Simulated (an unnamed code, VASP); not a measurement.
## Cross-check of WS2 between VASP and the unnamed code

Aim: how closely do two programs agree when they are given the same cell, functional and k mesh? The cell is taken from a series of runs on this material, whose earlier steps may have relaxed, scaled, displaced or heated it; both programs get it as it stands.

Calculated with the unnamed code; plane waves, with VASP 6.6.1 beside it; PBEsol.

### 1. The structure

The cell holds 3 atoms: 1 W and 2 S. Cell: a = 3.113 Å, b = 3.113 Å, c = 29.504 Å, α = 90.0°, β = 90.0°, γ = 120.0°. Vacuum lies along c.

### 2. VASP: zone-centre phonons, PBEsol

Second derivatives magnify differences that forces hide, and they need a tight electronic threshold.

Lines of VASP's logs that name or quote its potential files are left out.

Input file INCAR:

```
SYSTEM = WS2
PREC = Accurate
ENCUT = 600
EDIFF = 1E-08
NELM = 120
ISMEAR = 1
SIGMA = 0.2
LREAL = .FALSE.
ALGO = Normal
GGA = PS
NBANDS = 15
LASPH = .TRUE.
LORBIT = 11
LWAVE = .FALSE.
LCHARG = .FALSE.
ISIF = 2
LDIPOL = .TRUE.
IDIPOL = 3
DIPOL = 0.5 0.5 0.339
LVHAR = .TRUE.
IBRION = 8
GGA_COMPAT = .FALSE.
NELMDL = -8
KPAR = 2
```

Input file POSCAR:

```
WS2
1.0
    3.1128979059      0.0000000000      0.0000000000
   -1.5564489529      2.6958486659      0.0000000000
    0.0000000000      0.0000000000     29.5040000000
W S
1 2
Direct
    0.0000000000      0.0000000000      0.3389370933
    0.3333333333      0.6666666667      0.3934971355
    0.6666666667      0.3333333333      0.2843770511
```

Input file KPOINTS:

```
Automatic mesh
0
Gamma
15 15 1
0 0 0
```

The projector-augmented-wave data sets are W and S (PBE family, release 64).

Run with:

```bash
$ mpirun -np 2 vasp_std
```

Numbers of over 12 decimals in the logs are rounded to 6 here.

Log:

```text
[banner, memory and clock lines left out]
running    2 mpi-ranks, on    1 nodes
 distrk:  each k-point on    1 cores,    2 groups
 distr:  one band on    1 cores,    1 groups

 POSCAR found type information on POSCAR W S
 POSCAR found :  2 types and       3 ions
|                                                                             |
|               ----> ADVICE to this user running VASP <----                  |
|                                                                             |
|     You enforced a specific xc type in the INCAR file but a different       |
|     [... a line on the potential file left out ...]
|     I HOPE YOU KNOW WHAT YOU ARE DOING!                                     |
|                                                                             |

 LDA part: xc-table for (Slater+PW92), standard interpolation
 POSCAR, INCAR and KPOINTS ok, starting setup
 FFT: planning ... GRIDC
 FFT: planning ... GRID_SOFT
 FFT: planning ... GRID
 WAVECAR not read
 entering main loop
       N       E                     dE             d eps       ncg     rms          rms(c)
DAV:   1     0.147733731552E+03    0.14773E+03   -0.62747E+03   810   0.956E+02
DAV:   2    -0.660580002654E+01   -0.15434E+03   -0.14440E+03  1444   0.169E+02
DAV:   3    -0.253671453941E+02   -0.18761E+02   -0.18527E+02  1153   0.744E+01
DAV:   4    -0.257777318377E+02   -0.41059E+00   -0.40602E+00  1084   0.135E+01
DAV:   5    -0.257881546727E+02   -0.10423E-01   -0.10415E-01  1144   0.203E+00
DAV:   6    -0.257885451990E+02   -0.39053E-03   -0.39051E-03  1138   0.401E-01
DAV:   7    -0.257885579816E+02   -0.12783E-04   -0.12783E-04  1187   0.691E-02
DAV:   8    -0.257885585320E+02   -0.55036E-06   -0.55023E-06  1139   0.140E-02    0.282E+01
DAV:   9    -0.246888518583E+02    0.10997E+01   -0.34078E+00  1250   0.137E+01    0.126E+01
DAV:  10    -0.246256900336E+02    0.63162E-01   -0.22581E+00  1038   0.116E+01    0.687E+00
DAV:  11    -0.243945059154E+02    0.23118E+00   -0.39414E-01  1031   0.554E+00    0.101E+00
DAV:  12    -0.243960222739E+02   -0.15164E-02   -0.64417E-02  1127   0.171E+00    0.428E-01
DAV:  13    -0.243935925057E+02    0.24298E-02   -0.85647E-03  1077   0.714E-01    0.194E-01
DAV:  14    -0.243935297405E+02    0.62765E-04   -0.84822E-04  1097   0.226E-01    0.749E-02
[...]
DAV:  24    -0.243937300801E+02   -0.58922E-05   -0.21787E-07  1004   0.149E-03    0.780E-04
DAV:  25    -0.243937317569E+02   -0.16768E-05   -0.27962E-08   997   0.581E-04    0.441E-04
DAV:  26    -0.243937332688E+02   -0.15118E-05   -0.30875E-08   901   0.649E-04    0.304E-04
DAV:  27    -0.243937335176E+02   -0.24879E-06   -0.18090E-09   966   0.246E-04    0.226E-04
DAV:  28    -0.243937336538E+02   -0.13621E-06   -0.30564E-10   798   0.147E-04    0.156E-04
DAV:  29    -0.243937336648E+02   -0.11004E-07    0.67486E-10   846   0.571E-05    0.780E-05
DAV:  30    -0.243937336943E+02   -0.29566E-07    0.53995E-10   671   0.865E-05    0.455E-05
DAV:  31    -0.243937336988E+02   -0.44356E-08    0.72017E-10   755   0.422E-05
   1 F= -.24393734E+02 E0= -.24393283E+02  d E =-.135275E-02
 Linear response reoptimize wavefunctions to high precision
DAV:   1    -0.243937336993E+02   -0.54115E-09    0.77490E-10   748   0.267E-05
DAV:   2    -0.243937336992E+02    0.78217E-10    0.78508E-10   755   0.730E-06
 Linear response DOF=           4
 Linear response progress:
  Degree of freedom:   1/  4
       N       E                     dE             d eps       ncg     rms          rms(c)
RMM:   1    -0.112443214520E+00   -0.11244E+00   -0.97664E-02  3609   0.182E+00
RMM:   2    -0.109440268265E+00    0.30029E-02   -0.34034E-03  3072   0.380E-01    0.134E-01
RMM:   3    -0.108989651685E+00    0.45062E-03   -0.30082E-04  3103   0.948E-02    0.760E-02
RMM:   4    -0.108864009591E+00    0.12564E-03   -0.28589E-04  3064   0.102E-01    0.111E-02
RMM:   5    -0.108882890007E+00   -0.18880E-04   -0.39439E-06  3390   0.149E-02    0.350E-03
RMM:   6    -0.108889594505E+00   -0.67045E-05   -0.10903E-06  3359   0.336E-03    0.111E-03
RMM:   7    -0.108890637511E+00   -0.10430E-05   -0.66948E-08  3464   0.109E-03    0.422E-04
RMM:   8    -0.108890352166E+00    0.28534E-06   -0.13552E-07  3446   0.673E-04    0.974E-05
RMM:   9    -0.108890190482E+00    0.16168E-06   -0.22691E-07  3537   0.199E-04    0.534E-05
RMM:  10    -0.108890011192E+00    0.17929E-06   -0.84586E-09  3430   0.757E-05    0.898E-06
RMM:  11    -0.108890014378E+00   -0.31860E-08   -0.24005E-09  3644   0.193E-05    0.337E-06
 first order change of Fermi-energy   0.14080E-03
 force on displaced ion       1 direction 1 :  -9.467   0.000   0.000
 Linear response progress:
  Degree of freedom:   2/  4
       N       E                     dE             d eps       ncg     rms          rms(c)
RMM:   1    -0.174263568434E+00   -0.17426E+00   -0.14478E-01  1941   0.221E+00
RMM:   2    -0.155582349156E+00    0.18681E-01   -0.75314E-03  1376   0.590E-01    0.325E-01
RMM:   3    -0.150869493120E+00    0.47129E-02   -0.18385E-02  1446   0.481E-01    0.186E-01
RMM:   4    -0.149203469767E+00    0.16660E-02   -0.17975E-03  1352   0.202E-01    0.935E-02
RMM:   5    -0.149320460116E+00   -0.11699E-03   -0.51278E-04  1338   0.114E-01    0.507E-02
RMM:   6    -0.149559500739E+00   -0.23904E-03   -0.54233E-05  1411   0.372E-02    0.786E-03
RMM:   7    -0.149557418020E+00    0.20827E-05   -0.41131E-06  1380   0.107E-02    0.322E-03
RMM:   8    -0.149599849488E+00   -0.42431E-04   -0.22501E-06  1393   0.627E-03    0.255E-03
RMM:   9    -0.149616367853E+00   -0.16518E-04   -0.52993E-07  1392   0.292E-03    0.190E-03
RMM:  10    -0.149626799089E+00   -0.10431E-04   -0.58356E-07  1425   0.251E-03    0.806E-04
RMM:  11    -0.149646033831E+00   -0.19235E-04   -0.83465E-07  1473   0.278E-03    0.416E-04
RMM:  12    -0.149650986547E+00   -0.49527E-05   -0.90413E-07  1572   0.205E-03    0.261E-04
RMM:  13    -0.149650874007E+00    0.11254E-06   -0.72171E-07  1522   0.838E-04    0.145E-04
RMM:  14    -0.149649027270E+00    0.18467E-05    0.15415E-08  1562   0.632E-04    0.105E-04
[...]
RMM:  18    -0.149644422639E+00    0.20695E-06   -0.10335E-07  1466   0.432E-05    0.967E-06
RMM:  19    -0.149644362962E+00    0.59677E-07   -0.32739E-08  1448   0.240E-05    0.372E-06
RMM:  20    -0.149644398396E+00   -0.35434E-07   -0.18109E-08  1469   0.100E-05    0.258E-06
RMM:  21    -0.149644463988E+00   -0.65592E-07   -0.53591E-09  1397   0.685E-06    0.105E-06
RMM:  22    -0.149644546730E+00   -0.82742E-07    0.31959E-09  1328   0.531E-06    0.123E-06
RMM:  23    -0.149644603712E+00   -0.56982E-07   -0.24859E-09  1255   0.457E-06    0.460E-07
RMM:  24    -0.149644616395E+00   -0.12682E-07    0.98895E-10  1089   0.360E-06    0.315E-07
RMM:  25    -0.149644619585E+00   -0.31903E-08    0.16883E-09   960   0.325E-06    0.446E-08
 first order change of Fermi-energy   0.15019E+00
 force on displaced ion       1 direction 3 :  -0.000   0.000 -22.274
 Linear response progress:
  Degree of freedom:   3/  4
       N       E                     dE             d eps       ncg     rms          rms(c)
RMM:   1    -0.919293081634E-01   -0.91929E-01    0.17669E-03  8104   0.206E+00
RMM:   2    -0.911805197890E-01    0.74879E-03   -0.22963E-03  5575   0.377E-01    0.122E-01
RMM:   3    -0.914292191672E-01   -0.24870E-03   -0.16882E-04  5520   0.730E-02    0.691E-02
RMM:   4    -0.917453576356E-01   -0.31614E-03   -0.10450E-04  5688   0.500E-02    0.130E-02
RMM:   5    -0.916846570203E-01    0.60701E-04   -0.23011E-06  6056   0.124E-02    0.466E-03
RMM:   6    -0.916668552066E-01    0.17802E-04    0.73212E-07  6141   0.332E-03    0.255E-03
RMM:   7    -0.916757909261E-01   -0.89357E-05    0.37096E-07  6053   0.125E-03    0.723E-04
RMM:   8    -0.916759764477E-01   -0.18552E-06    0.26795E-07  6277   0.341E-04    0.282E-04
RMM:   9    -0.916756850387E-01    0.29141E-06    0.11053E-08  6330   0.778E-05    0.165E-04
RMM:  10    -0.916752348527E-01    0.45019E-06   -0.55147E-08  6082   0.616E-05    0.296E-05
RMM:  11    -0.916752511270E-01   -0.16274E-07   -0.10134E-08  6511   0.174E-05    0.755E-06
RMM:  12    -0.916752566097E-01   -0.54827E-08    0.10550E-08  6224   0.565E-06    0.388E-06
 first order change of Fermi-energy   0.16867E-03
 force on displaced ion       2 direction 1 :  -6.875  -0.001   0.002
 Linear response progress:
  Degree of freedom:   4/  4
       N       E                     dE             d eps       ncg     rms          rms(c)
RMM:   1    -0.216267379972E+00   -0.21627E+00   -0.26425E-01  2334   0.260E+00
RMM:   2    -0.157117987454E+00    0.59149E-01   -0.22289E-02  1406   0.882E-01    0.419E-01
RMM:   3    -0.151850782152E+00    0.52672E-02   -0.19961E-02  1484   0.512E-01    0.319E-01
RMM:   4    -0.149983554566E+00    0.18672E-02   -0.19488E-03  1326   0.212E-01    0.175E-01
RMM:   5    -0.150228066938E+00   -0.24451E-03   -0.24265E-04  1350   0.808E-02    0.534E-02
RMM:   6    -0.150465715785E+00   -0.23765E-03   -0.21759E-05  1421   0.222E-02    0.146E-02
RMM:   7    -0.150492170610E+00   -0.26455E-04   -0.63532E-06  1398   0.124E-02    0.880E-03
RMM:   8    -0.150561613209E+00   -0.69443E-04   -0.14626E-06  1403   0.605E-03    0.235E-03
RMM:   9    -0.150618152850E+00   -0.56540E-04   -0.14348E-06  1402   0.450E-03    0.174E-03
RMM:  10    -0.150674917105E+00   -0.56764E-04   -0.15242E-06  1443   0.417E-03    0.114E-03
RMM:  11    -0.150704636434E+00   -0.29719E-04   -0.12532E-06  1496   0.293E-03    0.412E-04
RMM:  12    -0.150704341928E+00    0.29451E-06   -0.14093E-06  1478   0.842E-04    0.282E-04
RMM:  13    -0.150709579161E+00   -0.52372E-05   -0.22876E-06  1517   0.141E-03    0.173E-04
RMM:  14    -0.150707527009E+00    0.20522E-05   -0.20552E-07  1565   0.651E-04    0.103E-04
RMM:  15    -0.150705293096E+00    0.22339E-05   -0.73249E-07  1576   0.467E-04    0.885E-05
RMM:  16    -0.150703843134E+00    0.14500E-05    0.37574E-07  1502   0.162E-04    0.494E-05
RMM:  17    -0.150702293349E+00    0.15498E-05    0.25337E-07  1551   0.134E-04    0.134E-05
RMM:  18    -0.150701746157E+00    0.54719E-06    0.79342E-09  1464   0.510E-05    0.630E-06
RMM:  19    -0.150701607103E+00    0.13905E-06   -0.53911E-08  1458   0.253E-05    0.403E-06
RMM:  20    -0.150701604147E+00    0.29561E-08   -0.42319E-08  1413   0.134E-05    0.165E-06
 first order change of Fermi-energy  -0.50156E+00
 force on displaced ion       2 direction 3 :   0.000   0.000 -17.092
 Linear response finished
```

From OUTCAR (step 2):

```text
ion  position               nearest neighbor table
   1  0.000  0.000  0.339-   3 2.41   2 2.41   3 2.41   2 2.41   3 2.41   2 2.41
   2  0.333  0.667  0.393-   1 2.41   1 2.41   1 2.41
   3  0.667  0.333  0.284-   1 2.41   1 2.41   1 2.41

  LATTYP: Found a hexagonal cell.
 ALAT       =     3.1128979059
 C/A-ratio  =     9.4779851097

 Subroutine GETGRP returns: Found 12 space group operations
 (whereof  6 operations were pure point group operations)

The static configuration has the point symmetry C_3v.
 The point group associated with its full space group is D_3d.

 Found     27 irreducible k-points:

   k-points           NKPTS =     27   k-points in BZ     NKDIM =     27   number of bands    NBANDS=     15

   dimension x,y,z NGX =    28 NGY =   28 NGZ =  240
   dimension x,y,z NGXF=    56 NGYF=   56 NGZF=  480

   ENCUT  =  600.0 eV  44.10 Ry    6.64 a.u.   6.22  6.22 58.93*2*pi/ulx,y,z

   NELECT =      18.0000    total number of electrons

 k-points in reciprocal lattice and weights: Automatic mesh
   0.00000000  0.00000000  0.00000000       0.004
   0.06666667  0.00000000  0.00000000       0.027
   0.13333333  0.00000000  0.00000000       0.027
   0.20000000  0.00000000  0.00000000       0.027
   0.26666667  0.00000000  0.00000000       0.027
   0.33333333  0.00000000  0.00000000       0.027
   0.40000000  0.00000000  0.00000000       0.027
   0.46666667  0.00000000  0.00000000       0.027
   0.06666667  0.06666667  0.00000000       0.027
[...]
0.33333333  0.26666667  0.00000000       0.053
   0.33333333  0.33333333  0.00000000       0.009

 dipolmoment           0.000000      0.000000      0.000000 electrons x Angstroem

 average (electrostatic) potential at core
       1 -48.6307       2 -94.7374       3 -94.7374

  Total        0.3009347      0.3009347     -0.0612391      0.0000000      0.0000000     -0.0000000
  in kB        1.9473393      1.9473393     -0.3962764      0.0000000      0.0000000     -0.0000000
  external PRESSURE =       1.1661341 kB  Pullay stress =       0.0000000 kB

  energy-cutoff  :      600.00
  volume of cell :      247.59
      direct lattice vectors                 reciprocal lattice vectors
     3.112897906  0.000000000  0.000000000     0.321244072  0.185470352  0.000000000
    -1.556448953  2.695848666  0.000000000     0.000000000  0.370940703  0.000000000
     0.000000000  0.000000000 29.504000000     0.000000000  0.000000000  0.033893709

 POSITION                                       TOTAL-FORCE (eV/Angst)
 -----------------------------------------------------------------------------------
      0.00000      0.00000     10.00000        -0.000000     -0.000000     -0.000000
     -0.00000      1.79723     11.60974         0.000000     -0.000000     -0.016488
      1.55645      0.89862      8.39026        -0.000000      0.000000      0.016488
 -----------------------------------------------------------------------------------
    total drift:                               -0.000000      0.000000      0.000013

 Eigenvectors and eigenvalues of the dynamical matrix
 ----------------------------------------------------

   1 f  =   12.736786 THz    80.027589 2PiTHz  424.853461 cm-1    52.675092 meV
             X         Y         Z           dx          dy          dz
      0.000000  0.000000 10.000000     0.000000    0.000000   -0.434001
     -0.000000  1.797232 11.609739     0.000000    0.000000    0.637041
      1.556449  0.898616  8.390261    -0.000000   -0.000000    0.637041

   2 f  =   11.361760 THz    71.388041 2PiTHz  378.987507 cm-1    46.988441 meV
             X         Y         Z           dx          dy          dz
      0.000000  0.000000 10.000000     0.000000    0.000000   -0.000000
     -0.000000  1.797232 11.609739     0.000000    0.000000    0.707107
      1.556449  0.898616  8.390261    -0.000000   -0.000000   -0.707107

   3 f  =    8.292205 THz    52.101458 2PiTHz  276.598171 cm-1    34.293787 meV
             X         Y         Z           dx          dy          dz
      0.000000  0.000000 10.000000    -0.000000    0.000000   -0.000000
     -0.000000  1.797232 11.609739    -0.483675   -0.515808    0.000000
      1.556449  0.898616  8.390261     0.483675    0.515808   -0.000000

   4 f  =    8.292205 THz    52.101458 2PiTHz  276.598171 cm-1    34.293787 meV
             X         Y         Z           dx          dy          dz
      0.000000  0.000000 10.000000    -0.000000   -0.000000    0.000000
     -0.000000  1.797232 11.609739     0.515808   -0.483675   -0.000000
      1.556449  0.898616  8.390261    -0.515808    0.483675    0.000000

   5 f  =    6.973397 THz    43.815147 2PiTHz  232.607493 cm-1    28.839641 meV
             X         Y         Z           dx          dy          dz
      0.000000  0.000000 10.000000     0.347985    0.371102    0.000000
     -0.000000  1.797232 11.609739    -0.416409   -0.444071   -0.000000
      1.556449  0.898616  8.390261    -0.416409   -0.444071    0.000000

   6 f  =    6.973397 THz    43.815147 2PiTHz  232.607493 cm-1    28.839641 meV
             X         Y         Z           dx          dy          dz
      0.000000  0.000000 10.000000    -0.371102    0.347985   -0.000000
     -0.000000  1.797232 11.609739     0.444071   -0.416409    0.000000
      1.556449  0.898616  8.390261     0.444071   -0.416409    0.000000

   7 f/i=    0.001550 THz     0.009742 2PiTHz    0.051718 cm-1     0.006412 meV
             X         Y         Z           dx          dy          dz
      0.000000  0.000000 10.000000    -0.337403   -0.792053    0.000000
     -0.000000  1.797232 11.609739    -0.140981   -0.330952    0.000000
      1.556449  0.898616  8.390261    -0.140981   -0.330952    0.000000

   8 f/i=    0.001550 THz     0.009742 2PiTHz    0.051718 cm-1     0.006412 meV
             X         Y         Z           dx          dy          dz
      0.000000  0.000000 10.000000    -0.792053    0.337403    0.000000
     -0.000000  1.797232 11.609739    -0.330952    0.140981    0.000000
      1.556449  0.898616  8.390261    -0.330952    0.140981    0.000000

   9 f/i=    1.079627 THz     6.783495 2PiTHz   36.012470 cm-1     4.464975 meV
             X         Y         Z           dx          dy          dz
      0.000000  0.000000 10.000000    -0.000000   -0.000000   -0.900912
     -0.000000  1.797232 11.609739    -0.000000   -0.000000   -0.306885
      1.556449  0.898616  8.390261    -0.000000   -0.000000   -0.306885

 ELASTIC MODULI CONTR FROM IONIC RELAXATION (kBar)
 Direction    XX          YY          ZZ          XY          YZ          ZX
 --------------------------------------------------------------------------------
 XX        -229.4325   -122.3732   -314.0132     -0.0000    127.9452      0.0000
 YY        -122.3732   -229.4325   -314.0132     -0.0000   -127.9452     -0.0000
 ZZ        -314.0132   -314.0132   -560.5612     -0.0000     -0.0000     -0.0000
 XY          -0.0000     -0.0000     -0.0000    -53.5297     -0.0000    119.5941
 YZ         127.9452   -127.9452     -0.0000     -0.0000   -305.8113     -0.0000
 ZX           0.0000     -0.0000     -0.0000    119.5941     -0.0000   -267.1927
 --------------------------------------------------------------------------------

 vacuum level on the upper side and lower side of the slab         2.456         2.456
```

This run has no spin polarisation, so a moment on W, if there is one, isn't seen. Energies printed during the response cycles are not total energies of the cell. The PAW data sets were made with PBE, which is usual practice but a small mismatch for other functionals. The data set W keeps the semicore shell frozen, which is cheaper and a little less accurate.

### Going back: the dipole correction in a response run

The input of VASP's phonon run in step 2 combines linear response (IBRION = 8) with the dipole correction (LDIPOL). VASP doesn't warn of that, but in this version the combination can spoil the modes that move atoms along the normal. The modes show it: a free slab can be moved in any direction at no cost, so three of them must be zero, yet only two lie within 10 cm⁻¹ of zero.

The rerun leaves the dipole correction out. Changes to INCAR:

```diff
-LDIPOL = .TRUE.
-IDIPOL = 3
-DIPOL = 0.5 0.5 0.339
-LVHAR = .TRUE.
-KPAR = 2
+KPAR = 4
```

KPAR shares the k points among the ranks. The runs side by side:

| run | LDIPOL |
| --- | --- |
| first run | on |
| rerun | off |
| finite displacements | on |

The modes in cm⁻¹, with imaginary ones negative and each column sorted, so that a row need not be the same vibration throughout:

| no. | first run | rerun | finite displacements |
| --- | --- | --- | --- |
| 1 | -36.0 | -0.1 | -0.3 |
| 2 | -0.1 | -0.1 | -0.3 |
| 3 | -0.1 | -0.1 | 0.0 |
| 4 | 232.6 | 232.6 | 232.8 |
| 5 | 232.6 | 232.6 | 232.8 |
| 6 | 276.6 | 276.6 | 276.3 |
| 7 | 276.6 | 276.6 | 276.3 |
| 8 | 379.0 | 378.5 | 378.3 |
| 9 | 424.9 | 388.1 | 388.2 |

Finite displacements (IBRION = 6) are an independent check, and do work with the dipole correction. Row by row, the rerun and that check differ by at most 0.3 cm⁻¹. The first run was on 2 MPI ranks of Intel Xeon Platinum 8375C at 2.90GHz (Ice Lake), shared host. The new runs used another build of VASP 6.6.1, on 4 MPI ranks of AMD EPYC (Zen 3) in a virtual machine, shared host.

Row by row, the first run and the rerun differ most at no. 1 (-36.0 against -0.1 cm⁻¹) and no. 9 (424.9 against 388.1 cm⁻¹). The new values replace the first ones. The other numbers above are still those of the first settings.

[end of part 1 of 2]

[Lines on the potential files, build, host, timing and source positions are cut from VASP's logs without a mark.]

[Logs are printed without paths, hosts, clocks, repeated set-up lines and the standing remarks that a program may print on its own settings, such as how far it seeks lower states.]

[Hosts, paths, dates, database ids (printed as entryN), source tags and the programs' standing remarks are cut or masked in the printed files.]

[VASP runs that did not converge can be left out without a line of their own.]
